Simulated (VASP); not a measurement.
# GW-BSE spectrum of NaCl, part 3 of 4

Wanted: the lowest vertical excitons of NaCl and its absorption. The cell is of the rock-salt type, one of the forms listed for this formula, which need not be the common one. The start is a cell from a database of measured crystal structures.

VASP 6.6.1, plane waves and PAW; the level of theory is named at each step.

So far, quasiparticle gap on the mesh (eV): step 4 (G0W0) 7.89.

The database entry behind the starting cell differs from later determinations by our own check (an axis about 0.4 % short against later determinations), so it need not match the best structure at ambient conditions.

### Step 5. BSE, Tamm-Dancoff

This step: BSE on G0W0 on PBE; plane waves and PAW (Cl_GW, Na_sv_GW) (VASP 6.6.1).

The Bethe-Salpeter equation adds the screened attraction of electron and hole to the quasiparticle pairs; ANTIRES = 0 leaves out the coupling to antiresonant pairs.

Contents of INCAR:

```
SYSTEM = NaCl
PREC = Accurate
ENCUT = 400
ISMEAR = 0
SIGMA = 0.01
LREAL = .FALSE.
GGA = PE
NBANDS = 104
ALGO = BSE
NBANDSO = 3
NBANDSV = 4
OMEGAMAX = 25
NEDOS = 1000
CSHIFT = 0.1
PRECFOCK = Fast
LWAVE = .FALSE.
LCHARG = .FALSE.
ENCUTGW = 100
ANTIRES = 0
```

Contents of POSCAR:

```
NaCl
1.0
    0.0000000000      2.8100000000      2.8100000000
    2.8100000000      0.0000000000      2.8100000000
    2.8100000000      2.8100000000      0.0000000000
Cl Na
1 1
Direct
    0.5000000000      0.5000000000      0.5000000000
    0.0000000000      0.0000000000      0.0000000000
```

Contents of KPOINTS:

```
Automatic mesh
0
Gamma
10 10 10
0 0 0
```

The projector-augmented-wave data sets are Cl_GW and Na_sv_GW (PBE family, release 64).

Started as:

```
> mpirun -np 8 vasp_std
```

Log:

```text
[banner, memory and clock lines left out]
running    8 mpi-ranks, on    1 nodes
 distrk:  each k-point on    8 cores,    1 groups
 distr:  one band on    1 cores,    8 groups

 POSCAR found type information on POSCAR ClNa
 POSCAR found :  2 types and       2 ions
|                                                                             |
|           W    W    AA    RRRRR   N    N  II  N    N   GGGG   !!!           |
|           W    W   A  A   R    R  NN   N  II  NN   N  G    G  !!!           |
|           W    W  A    A  R    R  N N  N  II  N N  N  G       !!!           |
|           W WW W  AAAAAA  RRRRR   N  N N  II  N  N N  G  GGG   !            |
|           WW  WW  A    A  R   R   N   NN  II  N   NN  G    G                |
|           W    W  A    A  R    R  N    N  II  N    N   GGGG   !!!           |
|                                                                             |
|     For optimal performance we recommend to set                             |
|       NCORE = 2 up to number-of-cores-per-socket                            |
|     NCORE specifies how many cores store one orbital (NPAR=cpu/NCORE).      |
|     This setting can greatly improve the performance of VASP for DFT.       |
|     The default, NCORE=1 might be grossly inefficient on modern             |
|     multi-core architectures or massively parallel machines. Do your [...]  |
|     Unfortunately you need to use the default for GW and RPA                |
|     calculations (for HF NCORE is supported but not extensively tested      |
|     yet).                                                                   |
|                                                                             |

|                                                                             |
|           W    W    AA    RRRRR   N    N  II  N    N   GGGG   !!!           |
|           W    W   A  A   R    R  NN   N  II  NN   N  G    G  !!!           |
|           W    W  A    A  R    R  N N  N  II  N N  N  G       !!!           |
|           W WW W  AAAAAA  RRRRR   N  N N  II  N  N N  G  GGG   !            |
|           WW  WW  A    A  R   R   N   NN  II  N   NN  G    G                |
|           W    W  A    A  R    R  N    N  II  N    N   GGGG   !!!           |
|                                                                             |
|     The default for ENCUTGWSOFT is different in this version of VASP.       |
|     please manually set ENCUTGWSOFT =100 in the INCAR file.                 |
|                                                                             |

 LDA part: xc-table for (Slater+PW92), standard interpolation
 found WAVECAR, reading the header
 POSCAR, INCAR and KPOINTS ok, starting setup
 FFT: planning ... GRIDC
 FFT: planning ... GRID_SOFT
 FFT: planning ... GRID
 reading WAVECAR
 the WAVECAR file was read successfully
 initial charge from wavefunction
 available memory per node:     41.91 GB, setting MAXMEM to     42915

 The Fermi energy was updated, please check that it is located mid-gap
 values below the HOMO (VB) or above the LUMO (CB) will cause erroneous energies
 E-fermi :   1.2810

 the WAVEDER file was read successfully
 responsefunction array rank=     120

 min. memory requirement per mpi rank    486.8 MB, per node   3894.5 MB

 Doing            0  frequencies on each core in blocks of            0
 Found all WFULLXXXX.tmp files
 reading now WFULL0001.tmp
 reading now WFULL0002.tmp
 reading now WFULL0003.tmp
 reading now WFULL0004.tmp
 reading now WFULL0005.tmp
 reading now WFULL0006.tmp
 reading now WFULL0007.tmp
 reading now WFULL0008.tmp
 reading now WFULL0009.tmp
 reading now WFULL0010.tmp
 reading now WFULL0011.tmp
 reading now WFULL0012.tmp
 reading now WFULL0013.tmp
 reading now WFULL0014.tmp
 reading now WFULL0015.tmp
 reading now WFULL0016.tmp
 reading now WFULL0017.tmp
 reading now WFULL0018.tmp
 reading now WFULL0019.tmp
 reading now WFULL0020.tmp
 reading now WFULL0021.tmp
 reading now WFULL0022.tmp
 reading now WFULL0023.tmp
 reading now WFULL0024.tmp
 reading now WFULL0025.tmp
 reading now WFULL0026.tmp
 reading now WFULL0027.tmp
 reading now WFULL0028.tmp
 reading now WFULL0029.tmp
 reading now WFULL0030.tmp
 reading now WFULL0031.tmp
 reading now WFULL0032.tmp
 reading now WFULL0033.tmp
 reading now WFULL0034.tmp
 reading now WFULL0035.tmp
 reading now WFULL0036.tmp
 reading now WFULL0037.tmp
 reading now WFULL0038.tmp
 reading now WFULL0039.tmp
 reading now WFULL0040.tmp
 reading now WFULL0041.tmp
 reading now WFULL0042.tmp
 reading now WFULL0043.tmp
 reading now WFULL0044.tmp
 reading now WFULL0045.tmp
 reading now WFULL0046.tmp
 reading now WFULL0047.tmp
 parallelization over k-points
 Using distributed matrix
 Using distributed eigensolver
 allocating two-electron 4 orbital integral table    3    4    3    4
 BSE setting up matrix
 available memory per node:     40.97 GB, setting MAXMEM to     41958
 Calculate matrix elements of the BSE Hamiltonian:
 Workload is divided into blocks of two-electron 4 orbital integrals computed in
  parallel.
 Each block/integral has dimensions  of (   3,   4,   3,   4) orbitals
 Total number of blocks/integrals:               500500
 Number of spins:                                     1
 Number of kpoints:                                1000
 Spin channel:                                        1
  Number of blocks of unoccupied bands:               1
  Number of blocks of occupied bands:                 1
 Number of rows/columns of blocks:                 1000

                                                        Time (sec)
               Integrals                 Ranks       Real         CPU
  [         1 -       8000/    500500]     8         3.95        0.00
  [      8001 -      16000/    500500]     8         7.77        0.00
  [     16001 -      24000/    500500]     8        11.78        0.00
  [     24001 -      32000/    500500]     8        15.24        0.00
  [     32001 -      40000/    500500]     8        18.61        0.00
  [     40001 -      48000/    500500]     8        22.18        0.00
  [     48001 -      56000/    500500]     8        25.76        0.00
  [     56001 -      64000/    500500]     8        29.47        0.00
  [     64001 -      72000/    500500]     8        33.34        0.00
  [     72001 -      80000/    500500]     8        36.97        0.00
  [     80001 -      88000/    500500]     8        40.23        0.00
  [     88001 -      96000/    500500]     8        44.16        0.00
  [     96001 -     104000/    500500]     8        47.97        0.00
  [    104001 -     112000/    500500]     8        51.60        0.00
  [    112001 -     120000/    500500]     8        55.23        0.00
  [    120001 -     128000/    500500]     8        58.77        0.00
  [    128001 -     136000/    500500]     8        62.44        0.00
  [    136001 -     144000/    500500]     8        66.49        0.00
  [    144001 -     152000/    500500]     8        70.50        0.00
  [    152001 -     160000/    500500]     8        74.35        0.00
  [    160001 -     168000/    500500]     8        77.92        0.00
  [    168001 -     176000/    500500]     8        81.42        0.00
  [    176001 -     184000/    500500]     8        85.10        0.00
  [    184001 -     192000/    500500]     8        88.77        0.00
  [    192001 -     200000/    500500]     8        92.11        0.00
  [    200001 -     208000/    500500]     8        95.45        0.00
  [    208001 -     216000/    500500]     8        98.55        0.00
  [    216001 -     224000/    500500]     8       101.67        0.00
  [    224001 -     232000/    500500]     8       104.87        0.00
  [    232001 -     240000/    500500]     8       108.00        0.00
  [    240001 -     248000/    500500]     8       110.86        0.00
  [    248001 -     256000/    500500]     8       113.85        0.00
  [    256001 -     264000/    500500]     8       116.85        0.00
  [    264001 -     272000/    500500]     8       119.81        0.00
  [    272001 -     280000/    500500]     8       122.75        0.00
  [    280001 -     288000/    500500]     8       125.86        0.00
  [    288001 -     296000/    500500]     8       129.20        0.00
  [    296001 -     304000/    500500]     8       132.43        0.00
  [    304001 -     312000/    500500]     8       135.34        0.00
  [    312001 -     320000/    500500]     8       138.25        0.00
  [    320001 -     328000/    500500]     8       141.22        0.00
  [    328001 -     336000/    500500]     8       144.29        0.00
  [    336001 -     344000/    500500]     8       147.21        0.00
  [    344001 -     352000/    500500]     8       150.20        0.00
  [    352001 -     360000/    500500]     8       153.36        0.00
  [    360001 -     368000/    500500]     8       156.63        0.00
  [    368001 -     376000/    500500]     8       159.72        0.00
  [    376001 -     384000/    500500]     8       163.12        0.00
  [    384001 -     392000/    500500]     8       166.08        0.00
  [    392001 -     400000/    500500]     8       169.14        0.00
  [    400001 -     408000/    500500]     8       172.09        0.00
  [    408001 -     416000/    500500]     8       175.34        0.00
  [    416001 -     424000/    500500]     8       178.35        0.00
  [    424001 -     432000/    500500]     8       181.52        0.00
  [    432001 -     440000/    500500]     8       185.04        0.00
  [    440001 -     448000/    500500]     8       188.40        0.00
  [    448001 -     456000/    500500]     8       191.64        0.00
  [    456001 -     464000/    500500]     8       194.96        0.00
  [    464001 -     472000/    500500]     8       198.29        0.00
  [    472001 -     480000/    500500]     8       201.54        0.00
  [    480001 -     488000/    500500]     8       204.73        0.00
  [    488001 -     496000/    500500]     8       208.22        0.00
  [    496001 -     500000/    500500]     8       209.91        0.00
  [    500001 -     500500/    500500]     8       210.28        0.00

 BSE redistributing all elements
 BSE diagonalizing matrix PDSYEVX_ZHEEVX_DESC
 BSE calculating oscillator strength
```

The job ended after 9.2 min (8 MPI ranks of Intel Xeon 6975P-C (Granite Rapids), shared host; peak memory 11 GiB; 72 min of CPU time).

Parts of OUTCAR (step 5):

```text
   NELECT =      16.0000    total number of electrons

 E-fermi :   1.2810

[... 8 parts as in an earlier step ...]

[... 2 further parts left out ...]
```

Numbers from this step:

| Property | Result |
| --- | --- |
| lowest excitation | 7.065 eV |
| direct gap less the lowest excitation | 0.8236 eV |

The imaginary dielectric function, xx has structure finer than the step of the table below, so its rows give means over 0.5 eV, whole bins alone (the curve runs from 0 to 25 eV). Peaks (eV: height): 7.06: 9.35, 8.13: 3.65, 8.88: 4.63, 10.34: 6.62, 11.34: 3.25, 12.76: 3.79.

From 3 filled and 4 empty bands alone, without any pair above OMEGAMAX = 25 eV, so strength is missing wherever others contribute; lines are broadened by CSHIFT, which also makes the tail under the first line. The imaginary dielectric function, xx by photon energy; means over each step:

```
photon energy (eV)  imaginary dielectric function, xx
               0.5                            0.00162
               1.0                            0.00329
               1.5                            0.00511
               2.0                            0.00721
               2.5                            0.00969
               3.0                             0.0127
               3.5                             0.0167
               4.0                             0.0221
               4.5                             0.0302
               5.0                             0.0433
               5.5                             0.0680
               6.0                              0.129
               6.5                              0.420
               7.0                               4.48
               7.5                               1.93
               8.0                               2.54
               8.5                               2.04
               9.0                               2.73
               9.5                               1.70
              10.0                               2.55
              10.5                               4.23
              11.0                               2.56
              11.5                               2.61
              12.0                               2.08
              12.5                               3.01
              13.0                               2.69
              13.5                               1.96
              14.0                               1.42
              14.5                               1.34
              15.0                              0.953
              15.5                              0.531
              16.0                              0.338
              16.5                              0.188
              17.0                             0.0809
              17.5                             0.0698
              18.0                             0.0251
              18.5                             0.0208
              19.0                             0.0146
              19.5                             0.0112
              20.0                            0.00951
              20.5                            0.00819
              21.0                            0.00714
              21.5                            0.00629
              22.0                            0.00560
              22.5                            0.00501
              23.0                            0.00453
              23.5                            0.00411
              24.0                            0.00373
              24.5                            0.00339
```

Some of the lowest 40 states alone, with states under 2.5 meV apart joined, scaled to the strongest line shown. Lines of the exciton spectrum (strongest = 100):

```
position (eV)  lines merged  oscillator strength
        7.065             3                  100
        7.498             3                   22
        7.706             3                  0.0
        7.729             2                  0.0
        7.775             3                  0.0
        7.815             5                  0.0
        7.909             3                   10
        7.927             3                  0.0
        7.963             7                  0.0
        8.040             3                  3.7
        8.060             1                  0.0
```

The lowest excitation lies at 7.065 eV, -824 meV against the direct gap of these orbitals. No second mesh in this session tests these energies, peaks and heights.

### Rerun on a finer frequency grid

The run discussed here is shown in an earlier part, not in this one.

VASP gave no warning about it, but the frequency grid of the G0W0 run is coarse. NOMEGA = 48 has to cover frequencies up to 171 eV, and near 10 eV its points are 1.50 eV apart. A coarse grid also brings a wide broadening, because the default CSHIFT goes as OMEGAMAX/NOMEGA, and that shifts the quasiparticle levels.

The rerun takes more frequencies, sets the end of the grid's dense part (OMEGAMAX), and fixes CSHIFT so that grid and broadening can be tested one at a time. After a fresh ground state and empty bands, the GW step runs with these changes:

```diff
-NOMEGA = 48
+NOMEGA = 384
+MAXMEM = 1400
+OMEGAMAX = 30
+CSHIFT = 0.2
```

MAXMEM only caps each rank's memory. Started by `mpirun -np 13 vasp_std`, it gives these band edges in OUTCAR:

```text
 k-point   1 :       0.0000    0.0000    0.0000
  band No.  KS-energies  QP-energies   sigma(KS)   V_xc(KS)     V^pw_x(r,r')   Z            occupation Imag(sigma)
    ...
      8      -0.8754      -2.6510     -16.7592     -14.5356     -18.8561       0.7985       2.0000       0.0240
      9       4.2803       5.1917      -7.1051      -8.1647      -4.1364       0.8602       0.0000      -0.0307
```

One finer run alone wouldn't show convergence, so it is part of a series:

| run | NOMEGA | OMEGAMAX (eV) | CSHIFT (eV) | spacing near 10 eV (eV) | gap (eV) | wall time |
| --- | --- | --- | --- | --- | --- | --- |
| first run | 48 | default | default | 1.50 | 7.888 | 18 min |
| the same again | 48 | default | default | 1.50 | 7.888 | 20 min |
| test | 192 | 30 | 0.4 | 0.29 | 7.846 | 19 min |
| test | 192 | 30 | 0.2 | 0.29 | 7.844 | 18 min |
| rerun | 384 | 30 | 0.2 | 0.15 | 7.843 | 19 min |

Doubling the grid from 192 to 384 points moves the gap by 1 meV. Halving the broadening from 0.4 to 0.2 eV moves it by 2 meV. So the frequency integration is now good to about 0.02 eV. The first run was on 8 MPI ranks of Intel Xeon 6975P-C (Granite Rapids), shared host. The new runs used another build of VASP 6.6.1, on 13 MPI ranks of AMD EPYC (Zen 4) in a virtual machine, shared host.

The Bethe-Salpeter steps read the quasiparticle levels and the screening, so they were run again on the new ones:

| step | lowest excitation, first (eV) | rerun (eV) | below the direct gap, first (eV) | below it, rerun (eV) | wall time |
| --- | --- | --- | --- | --- | --- |
| BSE, Tamm-Dancoff | 7.065 | 7.023 | 0.824 | 0.819 | 9.2 min → 6.7 min |

The quasiparticle gap on this mesh is 7.84 eV, not 7.89 eV: the first grid put it 0.05 eV too high. Anything else that rests on VASP's first quasiparticle levels still carries the first grid's error. Convergence in the bands, the response cutoff and the k mesh is a separate matter, which this test doesn't settle.

[end of part 3 of 4]

[Lines on the potential files, build, host, timing and source positions are cut from VASP's logs without a mark.]

[Logs are printed without paths, hosts, clocks, repeated set-up lines and the standing remarks that a program may print on its own settings, such as how far it seeks lower states.]

[Hosts, paths, dates, database ids (printed as entryN), source tags and the programs' standing remarks are cut or masked in the printed files.]

[Pressures printed for these runs are not shown converged in the cutoff: they can be off by several GPa and have the wrong sign.]

[In band tables of VASP the shares of atoms and orbitals are scaled to a sum of 1 inside the atoms' spheres.]
